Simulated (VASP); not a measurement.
# Ir: surface energy and work function by face, part 2 of 5

Which face of Ir is cheapest, and which holds its electrons hardest?

VASP 6.6.1; PBEsol; plane waves and PAW (Ir).

So far. Step 3 (The bulk reference, job self-consistent run, k-mesh …): The run ends at a pressure of -0.70 GPa.

## 4. Surface relaxation, 7 atoms, face Ir(111)

System of this step: Ir(111). The cell holds 7 atoms: 7 Ir. Its edges and angles: a = 2.711 Å, b = 2.711 Å, c = 28.279 Å, α = 90.0°, β = 90.0°, γ = 60.0°. It derives from Ir. 7 layers of fcc Ir, cut at this functional's lattice. Vacuum lies along c.

All atoms relax at the fixed cell.

INCAR reads:

```
SYSTEM = Ir
PREC = Normal
ENCUT = 320
EDIFF = 1E-05
NELM = 120
ISMEAR = 1
SIGMA = 0.15
LREAL = .FALSE.
ALGO = Fast
GGA = PS
NBANDS = 39
LASPH = .TRUE.
LORBIT = 11
LWAVE = .FALSE.
LCHARG = .FALSE.
KPAR = 4
IBRION = 2
NSW = 40
ISIF = 2
EDIFFG = -0.03
POTIM = 0.4
MAXMIX = 40
```

POSCAR reads:

```
Ir
1.0
    2.7105403918      0.0000000000      0.0000000000
    1.3552701959      2.3473968373      0.0000000000
    0.0000000000      0.0000000000     28.2788817741
Ir
7
Direct
    0.0000000000      0.0000000000      0.2652155800
    0.3333333300      0.3333333300      0.3434770500
    0.6666666700      0.6666666700      0.4217385300
    0.0000000000      0.0000000000      0.5000000000
    0.3333333300      0.3333333300      0.5782614700
    0.6666666700      0.6666666700      0.6565229500
    0.0000000000      0.0000000000      0.7347844200
```

KPOINTS reads:

```
Automatic mesh
0
Gamma
15 15 1
0 0 0
```

Potentials, in the order of the species: Ir (PBE family, release 64).

Launch:

```
mpirun -np 4 vasp_std
```

The program printed:

```text
[banner, memory and clock lines left out]
running    4 mpi-ranks, on    1 nodes
 distrk:  each k-point on    1 cores,    4 groups
 distr:  one band on    1 cores,    1 groups

 POSCAR found type information on POSCAR Ir
 POSCAR found :  1 types and       7 ions
 [... a notice as in an earlier step ...]

 LDA part: xc-table for (Slater+PW92), standard interpolation
 POSCAR, INCAR and KPOINTS ok, starting setup
 FFT: planning ... GRIDC
 FFT: planning ... GRID_SOFT
 FFT: planning ... GRID
 WAVECAR not read
 entering main loop
       N       E                     dE             d eps       ncg     rms          rms(c)
DAV:   1     0.499708123088E+03    0.49971E+03   -0.21043E+04  2122   0.101E+03
DAV:   2    -0.298161465825E+02   -0.52952E+03   -0.49757E+03  2246   0.401E+02
DAV:   3    -0.687115252330E+02   -0.38895E+02   -0.35600E+02  2880   0.979E+01
DAV:   4    -0.709099164207E+02   -0.21984E+01   -0.21352E+01  2709   0.227E+01
DAV:   5    -0.710905817032E+02   -0.18067E+00   -0.17637E+00  2979   0.374E+00    0.391E+01
RMM:   6    -0.688564199181E+02    0.22342E+01   -0.78433E+00  2161   0.208E+01    0.219E+01
RMM:   7    -0.145023221995E+03   -0.76167E+02   -0.10955E+02  3664   0.490E+01    0.708E+01
RMM:   8    -0.111252746833E+03    0.33770E+02   -0.34109E+01  2916   0.176E+01    0.515E+01
RMM:   9    -0.862063837274E+02    0.25046E+02   -0.28417E+01  2929   0.207E+01    0.334E+01
RMM:  10    -0.675566776392E+02    0.18650E+02   -0.22515E+01  2815   0.189E+01    0.125E+01
RMM:  11    -0.671898323011E+02    0.36685E+00   -0.29366E+00  2504   0.651E+00    0.883E+00
RMM:  12    -0.666729724388E+02    0.51686E+00   -0.92896E-01  2435   0.320E+00    0.528E+00
RMM:  13    -0.666924178226E+02   -0.19445E-01   -0.22728E-01  2795   0.137E+00    0.513E+00
RMM:  14    -0.666764376789E+02    0.15980E-01   -0.36680E-02  2401   0.766E-01    0.424E+00
RMM:  15    -0.666890155671E+02   -0.12578E-01   -0.31231E-01  3207   0.208E+00    0.360E+00
RMM:  16    -0.666662005778E+02    0.22815E-01   -0.33323E-02  2291   0.850E-01    0.312E+00
RMM:  17    -0.666315348180E+02    0.34666E-01   -0.37711E-02  2374   0.743E-01    0.199E+00
RMM:  18    -0.666252630808E+02    0.62717E-02   -0.16438E-02  2433   0.543E-01    0.136E+00
RMM:  19    -0.666215377922E+02    0.37253E-02   -0.64111E-03  2421   0.282E-01    0.851E-01
RMM:  20    -0.666246288487E+02   -0.30911E-02   -0.11268E-02  2617   0.314E-01    0.568E-01
RMM:  21    -0.666234302203E+02    0.11986E-02   -0.16858E-03  2495   0.160E-01    0.445E-01
RMM:  22    -0.666216854971E+02    0.17447E-02   -0.45548E-04  2421   0.751E-02    0.334E-01
RMM:  23    -0.666209628913E+02    0.72261E-03   -0.30783E-04  2251   0.521E-02    0.251E-01
RMM:  24    -0.666206945892E+02    0.26830E-03   -0.16898E-04  2071   0.379E-02    0.207E-01
RMM:  25    -0.666201550044E+02    0.53958E-03   -0.62044E-04  2662   0.604E-02    0.771E-02
RMM:  26    -0.666201307267E+02    0.24278E-04   -0.93580E-05  1525   0.253E-02    0.403E-02
RMM:  27    -0.666201316902E+02   -0.96345E-06   -0.84699E-05  1458   0.214E-02
|                                                                             |
|           W    W    AA    RRRRR   N    N  II  N    N   GGGG   !!!           |
|           W    W   A  A   R    R  NN   N  II  NN   N  G    G  !!!           |
|           W    W  A    A  R    R  N N  N  II  N N  N  G       !!!           |
|           W WW W  AAAAAA  RRRRR   N  N N  II  N  N N  G  GGG   !            |
|           WW  WW  A    A  R   R   N   NN  II  N   NN  G    G                |
|           W    W  A    A  R    R  N    N  II  N    N   GGGG   !!!           |
|                                                                             |
|     Your highest band is occupied at some k-points! Unless you are          |
|     performing a calculation for an insulator or semiconductor, without     |
|     unoccupied bands, you have included TOO FEW BANDS!! Please increase     |
|     the parameter NBANDS in file INCAR to ensure that the highest band      |
|     is unoccupied at all k-points. It is always recommended to include      |
|     a few unoccupied bands to accelerate the convergence of                 |
|     molecular-dynamics runs (even for insulators or semiconductors),        |
|     since the presence of unoccupied bands improves wavefunction            |
|     prediction and helps to suppress 'band-crossings'.                      |
|                                                                             |

   1 F= -.66620132E+02 E0= -.66621074E+02  d E =-.666201E+02
 curvature:   0.00 expect dE= 0.000E+00 dE for cont linesearch  0.000E+00
 trial: gam= 0.00000 g(F)=  0.372E-01 g(S)=  0.000E+00 ort = 0.000E+00 (trialstep = 0.100E+01)
 search vector abs. value=  0.372E-01
 bond charge predicted
       N       E                     dE             d eps       ncg     rms          rms(c)
DAV:   1    -0.666375326521E+02   -0.17402E-01   -0.62953E+00  2120   0.100E+01    0.413E-01
RMM:   2    -0.666490182489E+02   -0.11486E-01   -0.77514E-02  2142   0.198E+00    0.113E+00
RMM:   3    -0.666454448757E+02    0.35734E-02   -0.22680E-02  2565   0.847E-01    0.454E-01
RMM:   4    -0.666442932617E+02    0.11516E-02   -0.40814E-03  2255   0.330E-01    0.370E-01
RMM:   5    -0.666512851917E+02   -0.69919E-02   -0.20771E-02  2754   0.456E-01    0.694E-01
RMM:   6    -0.666442215424E+02    0.70636E-02   -0.48499E-03  2265   0.292E-01    0.173E-01
RMM:   7    -0.666442585682E+02   -0.37026E-04   -0.18722E-03  2385   0.132E-01    0.152E-01
RMM:   8    -0.666442887053E+02   -0.30137E-04   -0.30958E-04  2229   0.902E-02    0.145E-01
RMM:   9    -0.666442164375E+02    0.72268E-04   -0.16537E-04  2293   0.505E-02    0.111E-01
RMM:  10    -0.666441892430E+02    0.27194E-04   -0.62828E-05  1641   0.388E-02    0.675E-02
RMM:  11    -0.666442074380E+02   -0.18195E-04   -0.22503E-05  1302   0.255E-02    0.424E-02
RMM:  12    -0.666442152997E+02   -0.78617E-05   -0.22792E-05  1309   0.268E-02
|                                                                             |
|           W    W    AA    RRRRR   N    N  II  N    N   GGGG   !!!           |
|           W    W   A  A   R    R  NN   N  II  NN   N  G    G  !!!           |
|           W    W  A    A  R    R  N N  N  II  N N  N  G       !!!           |
|           W WW W  AAAAAA  RRRRR   N  N N  II  N  N N  G  GGG   !            |
|           WW  WW  A    A  R   R   N   NN  II  N   NN  G    G                |
|           W    W  A    A  R    R  N    N  II  N    N   GGGG   !!!           |
|                                                                             |
|     Your highest band is occupied at some k-points! Unless you are          |
|     performing a calculation for an insulator or semiconductor, without     |
|     unoccupied bands, you have included TOO FEW BANDS!! Please increase     |
|     the parameter NBANDS in file INCAR to ensure that the highest band      |
|     is unoccupied at all k-points. It is always recommended to include      |
|     a few unoccupied bands to accelerate the convergence of                 |
|     molecular-dynamics runs (even for insulators or semiconductors),        |
|     since the presence of unoccupied bands improves wavefunction            |
|     prediction and helps to suppress 'band-crossings'.                      |
|                                                                             |

   2 F= -.66644215E+02 E0= -.66644921E+02  d E =-.240836E-01
[...]
|     Your highest band is occupied at some k-points! Unless you are          |
[... from here on, the cycles between the ionic steps are left out ...]
   3 F= -.66646108E+02 E0= -.66646748E+02  d E =-.259760E-01
[...]
|     Your highest band is occupied at some k-points! Unless you are          |
   4 F= -.66647857E+02 E0= -.66648566E+02  d E =-.174889E-02
   5 F= -.66648000E+02 E0= -.66648729E+02  d E =-.189238E-02
   6 F= -.66648587E+02 E0= -.66649302E+02  d E =-.586751E-03
   7 F= -.66649858E+02 E0= -.66650533E+02  d E =-.185766E-02
   8 F= -.66649694E+02 E0= -.66650280E+02  d E =-.169376E-02
   9 F= -.66650306E+02 E0= -.66650936E+02  d E =-.230577E-02
  10 F= -.66650304E+02 E0= -.66650947E+02  d E =-.230431E-02
  11 F= -.66650324E+02 E0= -.66650960E+02  d E =-.232367E-02
  12 F= -.66650291E+02 E0= -.66650935E+02  d E =-.229118E-02
  13 F= -.66650264E+02 E0= -.66650951E+02  d E =0.269672E-04
 trial-energy change:    0.000027  1 .order    0.000010   -0.000356    0.000376
 step:   1.1297(harm=  1.1297)  dis= 0.00247  next Energy=   -66.650378 (dE=-0.867E-04)
 bond charge predicted
       N       E                     dE             d eps       ncg     rms          rms(c)
DAV:   1    -0.666502871673E+02   -0.23332E-04   -0.57907E-02  2106   0.961E-01    0.520E-02
RMM:   2    -0.666503347620E+02   -0.47595E-04   -0.58319E-04  2118   0.207E-01    0.189E-02
RMM:   3    -0.666503525222E+02   -0.17760E-04   -0.17416E-04  2174   0.712E-02    0.131E-02
RMM:   4    -0.666503593405E+02   -0.68183E-05   -0.32073E-05  1333   0.336E-02
|                                                                             |
|           W    W    AA    RRRRR   N    N  II  N    N   GGGG   !!!           |
|           W    W   A  A   R    R  NN   N  II  NN   N  G    G  !!!           |
|           W    W  A    A  R    R  N N  N  II  N N  N  G       !!!           |
|           W WW W  AAAAAA  RRRRR   N  N N  II  N  N N  G  GGG   !            |
|           WW  WW  A    A  R   R   N   NN  II  N   NN  G    G                |
|           W    W  A    A  R    R  N    N  II  N    N   GGGG   !!!           |
|                                                                             |
|     Your highest band is occupied at some k-points! Unless you are          |
|     performing a calculation for an insulator or semiconductor, without     |
|     unoccupied bands, you have included TOO FEW BANDS!! Please increase     |
|     the parameter NBANDS in file INCAR to ensure that the highest band      |
|     is unoccupied at all k-points. It is always recommended to include      |
|     a few unoccupied bands to accelerate the convergence of                 |
|     molecular-dynamics runs (even for insulators or semiconductors),        |
|     since the presence of unoccupied bands improves wavefunction            |
|     prediction and helps to suppress 'band-crossings'.                      |
|                                                                             |

  14 F= -.66650359E+02 E0= -.66651025E+02  d E =-.680998E-04
 curvature:  -0.93 expect dE=-0.159E-04 dE for cont linesearch -0.703E-05
 trial: gam= 0.00000 g(F)=  0.172E-04 g(S)=  0.000E+00 ort = 0.437E-04 (trialstep = 0.208E+01)
 search vector abs. value=  0.172E-04
 reached required accuracy - stopping structural energy minimisation
```

Wall time 73 s (4 MPI ranks of Intel Xeon 6975P-C (Granite Rapids), shared host); peak memory 0.77 GiB.

From OUTCAR (step 4):

```text
  LATTYP: Found a hexagonal cell.
 ALAT       =     2.7105403918
 C/A-ratio  =    10.4329313297

 Subroutine GETGRP returns: Found 12 space group operations
 (whereof 12 operations were pure point group operations)

The static configuration has the point symmetry D_3d.

 Found     27 irreducible k-points:

   k-points           NKPTS =     27   k-points in BZ     NKDIM =     27   number of bands    NBANDS=     39

   dimension x,y,z NGX =    12 NGY =   12 NGZ =  126
   dimension x,y,z NGXF=    24 NGYF=   24 NGZF=  252

   ENCUT  =  320.0 eV  23.52 Ry    4.85 a.u.   3.95  3.95 41.25*2*pi/ulx,y,z

   NELECT =      63.0000    total number of electrons

 E-fermi :   3.1346

 k-point     1 :       0.0000    0.0000    0.0000
  band No.  band energies     occupation
    ...
     35       2.4071      2.00000
     36       2.8093      2.00893
     37       3.0649      1.70022
     38       3.0649      1.70022
     39       3.0816      1.55903

 k-point     2 :       0.0667    0.0000    0.0000
  band No.  band energies     occupation
    ...
     34       2.2419      2.00000
     35       2.3259      2.00000
     36       2.4407      2.00000
     37       2.7598      2.00233
     38       3.0786      1.58556
     39       3.5670     -0.00035

  Total       -4.4084146     -4.4084146     -0.4722666      0.0000000      0.0000000     -0.0000000
  in kB      -39.2544040    -39.2544040     -4.2052628      0.0000000      0.0000000     -0.0000000
  external PRESSURE =     -27.5713569 kB  Pullay stress =       0.0000000 kB

  energy-cutoff  :      320.00
  volume of cell :      179.93
      direct lattice vectors                 reciprocal lattice vectors
     2.710540392  0.000000000  0.000000000     0.368930123 -0.213001906  0.000000000
     1.355270196  2.347396837  0.000000000     0.000000000  0.426003812  0.000000000
     0.000000000  0.000000000 28.278881774     0.000000000  0.000000000  0.035362077

 POSITION                                       TOTAL-FORCE (eV/Angst)
 -----------------------------------------------------------------------------------
      0.00000      0.00000      7.55235         0.000000      0.000000      0.009025
      1.35527      0.78247      9.71718         0.000000      0.000000      0.008480
      2.71054      1.56493     11.91788         0.000000     -0.000000      0.008306
      0.00000      0.00000     14.13944         0.000000     -0.000000      0.000000
      1.35527      0.78247     16.36101         0.000000     -0.000000     -0.008306
      2.71054      1.56493     18.56170        -0.000000      0.000000     -0.008480
      0.00000      0.00000     20.72653        -0.000000     -0.000000     -0.009025
 -----------------------------------------------------------------------------------
    total drift:                                0.000000      0.000000      0.000000

  FREE ENERGIE OF THE ION-ELECTRON SYSTEM (eV)
  ---------------------------------------------------
  free  energy   TOTEN  =       -66.6503593405 eV

  energy  without entropy=      -66.6523549187  energy(sigma->0) =      -66.65102453

 total charge
# of ion       s       p       d       tot
------------------------------------------
    1        0.674   0.600   6.910   8.184
    2        0.675   0.757   6.978   8.410
    3        0.676   0.750   6.975   8.401
    4        0.673   0.743   6.975   8.392
    5        0.676   0.750   6.975   8.401
    6        0.675   0.757   6.978   8.410
    7        0.674   0.600   6.910   8.184
--------------------------------------------------
tot          4.721   4.959  48.702  58.382

[... 1 part as in an earlier step ...]

[... 7 further parts left out ...]
```

The run keeps the 12 symmetry operations of its start, so it cannot find a distortion of lower symmetry.

Relaxation path:

```tsv
step	energy less that of the first step (eV)	largest force (eV/Å)
1	0.0000	0.5424
2	-0.0241	0.1877
3	-0.0260	0.1413
4	-0.0277	0.0547
5	-0.0279	0.0599
6	-0.0285	0.0441
7	-0.0297	0.0385
8	-0.0296	0.0552
9	-0.0302	0.0384
10	-0.0302	0.0405
11	-0.0302	0.0409
12	-0.0302	0.0379
13	-0.0301	0.0429
14	-0.0302	0.0090
```

The atoms that moved most (Å):

```tsv
atom	dx	dy	dz	length
Ir1	0.000	0.000	0.052	0.052
Ir7	0.000	0.000	-0.052	0.052
Ir3	0.000	0.000	-0.008	0.008
Ir5	0.000	0.000	0.008	0.008
```

The relaxed structure:

```
Ir
1.0
     2.71054    0.00000    0.00000
     1.35527    2.34740    0.00000
     0.00000    0.00000   28.27888
Ir
7
Direct
  0.00000 0.00000 0.26707
  0.33333 0.33333 0.34362
  0.66667 0.66667 0.42144
  0.00000 0.00000 0.50000
  0.33333 0.33333 0.57856
  0.66667 0.66667 0.65638
  0.00000 0.00000 0.73293
```

Numbers from this step:

```
electronic cycles       : 103
electrons               : 63
free energy (TOTEN)     : -66.6504 eV
energy at zero smearing : -66.6510 eV
Fermi energy            : 3.135 eV
```

The run ended after 14 ionic steps, 0.030 eV below its first step, once the forces on the free atoms met EDIFFG = -0.03.

The program warns that the highest band is occupied in this run, so too few bands may distort its numbers.

## A check: too few bands

The log of the relaxation in step 4 has this warning:

```text
 -----------------------------------------------------------------------------
|                                                                             |
|           W    W    AA    RRRRR   N    N  II  N    N   GGGG   !!!           |
|           W    W   A  A   R    R  NN   N  II  NN   N  G    G  !!!           |
|           W    W  A    A  R    R  N N  N  II  N N  N  G       !!!           |
|           W WW W  AAAAAA  RRRRR   N  N N  II  N  N N  G  GGG   !            |
|           WW  WW  A    A  R   R   N   NN  II  N   NN  G    G                |
|           W    W  A    A  R    R  N    N  II  N    N   GGGG   !!!           |
|                                                                             |
|     Your highest band is occupied at some k-points! Unless you are          |
|     performing a calculation for an insulator or semiconductor, without     |
|     unoccupied bands, you have included TOO FEW BANDS!! Please increase     |
|     the parameter NBANDS in file INCAR to ensure that the highest band      |
|     is unoccupied at all k-points. It is always recommended to include      |
|     a few unoccupied bands to accelerate the convergence of                 |
|     molecular-dynamics runs (even for insulators or semiconductors),        |
|     since the presence of unoccupied bands improves wavefunction            |
|     prediction and helps to suppress 'band-crossings'.                      |
|                                                                             |
 -----------------------------------------------------------------------------
```

With 39 bands, the top one holds electrons at some k points. With no empty band above it, the run can't tell whether further states should hold some too. If they should, the Fermi level and all that follows from it are off.

The rerun has more bands. Changes to INCAR:

```diff
-NBANDS = 39
+NBANDS = 64
```

Started by `mpirun -np 4 vasp_std`, it ends with:

```text
RMM:   5    -0.666498966771E+02    0.10569E-04   -0.11848E-05  2612   0.115E-02    0.442E-02
RMM:   6    -0.666499120216E+02   -0.15345E-04   -0.72885E-06  2548   0.844E-03    0.379E-02
RMM:   7    -0.666499172985E+02   -0.52769E-05   -0.22623E-06  2446   0.549E-03
   7 F= -.66649917E+02 E0= -.66650598E+02  d E =-.189901E-02
 curvature:  -3.07 expect dE=-0.290E-03 dE for cont linesearch -0.239E-03
 trial: gam=-0.17498 g(F)=  0.943E-04 g(S)=  0.000E+00 ort = 0.228E-03 (trialstep = 0.181E+01)
 search vector abs. value=  0.349E-04
 reached required accuracy - stopping structural energy minimisation
```

The runs of the test:

| run | bands | energy (eV) | Fermi energy (eV) | wall time |
| --- | --- | --- | --- | --- |
| first run | 39 | -66.6510 | 3.135 | 73 s |
| the same again | 39 | -66.6510 | 3.135 | 2.4 min |
| test | 56 | -66.6510 | 3.133 | 2.7 min |
| rerun | 64 | -66.6506 | 3.134 | 2.1 min |

The last two rows agree within 0.002 eV, so these results are converged in this setting to about that. The warning on the bands is gone from the rerun's log. The first run was on 4 MPI ranks of Intel Xeon 6975P-C (Granite Rapids), shared host. The new runs used another build of VASP 6.6.1, on 4 MPI ranks of AMD EPYC (Zen 3) in a virtual machine, shared host.

The energy goes from -66.6510 to -66.6506 eV and the Fermi energy goes from 3.135 to 3.134 eV. The other numbers above are still those of the first settings.

(Part 2 of 5 ends here.)

[Lines on the potential files, build, host, timing and source positions are cut from VASP's logs without a mark.]

[Logs are printed without paths, hosts, clocks, repeated set-up lines and the standing remarks that a program may print on its own settings, such as how far it seeks lower states.]

[Hosts, paths, dates, database ids (printed as entryN), source tags and the programs' standing remarks are cut or masked in the printed files.]

[Runs that stopped without an error message from VASP are left out.]

[In band tables of VASP the shares of atoms and orbitals are scaled to a sum of 1 inside the atoms' spheres.]
